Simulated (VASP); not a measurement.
The system is PbSe, space group Fm-3m.

```xyz
2
Lattice="0.0000 3.0606 3.0606 3.0606 0.0000 3.0606 3.0606 3.0606 0.0000" Properties=species:S:1:pos:R:3 pbc="T T T"
Pb    0.0000    0.0000    0.0000
Se    3.0606    3.0606    3.0606
```

Level of theory: PBE; plane waves and PAW (Pb_d, Se), in VASP 6.6.1. Settings: PAW datasets (Pb_d, Se), PAW release PBE 64, 12×12×12 k-mesh, ENCUT 400 eV, ISMEAR 0, SIGMA 0.02 eV. Where a small direct gap sets a mass, a semilocal functional that makes the gap too small makes the mass too light; phonons, excitons and temperature are left out.

**Question.** Predict the Born effective charge.

Neutrality makes the Born charges add up to zero. The most electronegative element, Se, alone carries negative charge. Mean Born effective charge: Pb1 4.64, Se2 -4.64 e.

Born effective charge (e), principal values of the symmetric part by kind of site:

```
atom  atoms with these values    low  middle   high   mean
 Pb1                        1   4.64    4.64   4.64   4.64
 Se2                        1  -4.64   -4.64  -4.64  -4.64
```

In full for Se2:

```
-4.64  0.00  0.00
 0.00 -4.64  0.00
 0.00  0.00 -4.64
```

Wall times in the study that this comes from, which may hold more runs than are used here (VASP, PbSe, 2 atoms, cutoff 400 eV), all on 4 MPI ranks of AMD EPYC 7R43 (Zen 3), shared host:

| run | level | k-mesh | runs | wall time |
| --- | --- | --- | --- | --- |
| relaxation of atoms | PBE | 8×8×8 | 5 | 8.4 to 17 s each |
| SCF and bands | PBE | 12×12×12 | 1 | 73 s |
| SCF and bands | PBE | 8×8×8 | 6 | 17 to 56 s each |
| SCF and bands | PBE, spin-orbit | 8×8×8 | 2 | 61 s to 2.3 min each |
| DFPT phonons and dielectric response | PBE | 12×12×12 | 1 | 7.4 min |

## A fault in the set-up: too coarse a k mesh for the dielectric tensor

The dielectric tensor of the phonon run of PbSe at PBE comes from a 12×12×12 mesh. It converges far more slowly with the k mesh than the energy does, because the transitions with the least energy weigh most and often lie in a small part of the zone. VASP doesn't warn of that, so only denser meshes can show it.

The rerun has a denser mesh (without the modes, to save time). Changes to INCAR:

```diff
-IBRION = 8
```

KPOINTS:

```
Automatic mesh
0
Gamma
36 36 36
0 0 0
```

The runs side by side:

| run | k mesh | Born charge xx of the first Pb (e) | Born charge xx of the first Se (e) | wall time |
| --- | --- | --- | --- | --- |
| first run | 12×12×12 | 4.641 | -4.641 | 7.4 min |
| the same again | 12×12×12 | 4.641 | -4.641 | 58 s |
| test | 18×18×18 | 4.798 | -4.798 | 86 s |
| test | 24×24×24 | 4.822 | -4.822 | 2.9 min |
| rerun | 36×36×36 | 4.828 | -4.828 | 9.6 min |

The last two rows agree within 0.006 e, so these results are converged in this setting to about that. The first run was on 4 MPI ranks of AMD EPYC 7R43 (Zen 3), shared host. The new runs used another build of VASP 6.6.1, on 32 MPI ranks of AMD EPYC (Zen 4) in a virtual machine, shared host.

The Born charge xx of the first Pb goes from 4.641 to 4.828 e (+4.0 %) and the Born charge xx of the first Se goes from -4.641 to -4.828 e (+4.0 %). These values supersede the first ones. Other numbers and conclusions above still rest on the first settings, and may be off too.

[Lines on the potential files, build, host, timing and source positions are cut from VASP's logs without a mark.]

[Logs are printed without paths, hosts, clocks, repeated set-up lines and the standing remarks that a program may print on its own settings, such as how far it seeks lower states.]

[Hosts, paths, dates, database ids (printed as entryN), source tags and the programs' standing remarks are cut or masked in the printed files.]

[In band tables of VASP the shares of atoms and orbitals are scaled to a sum of 1 inside the atoms' spheres.]
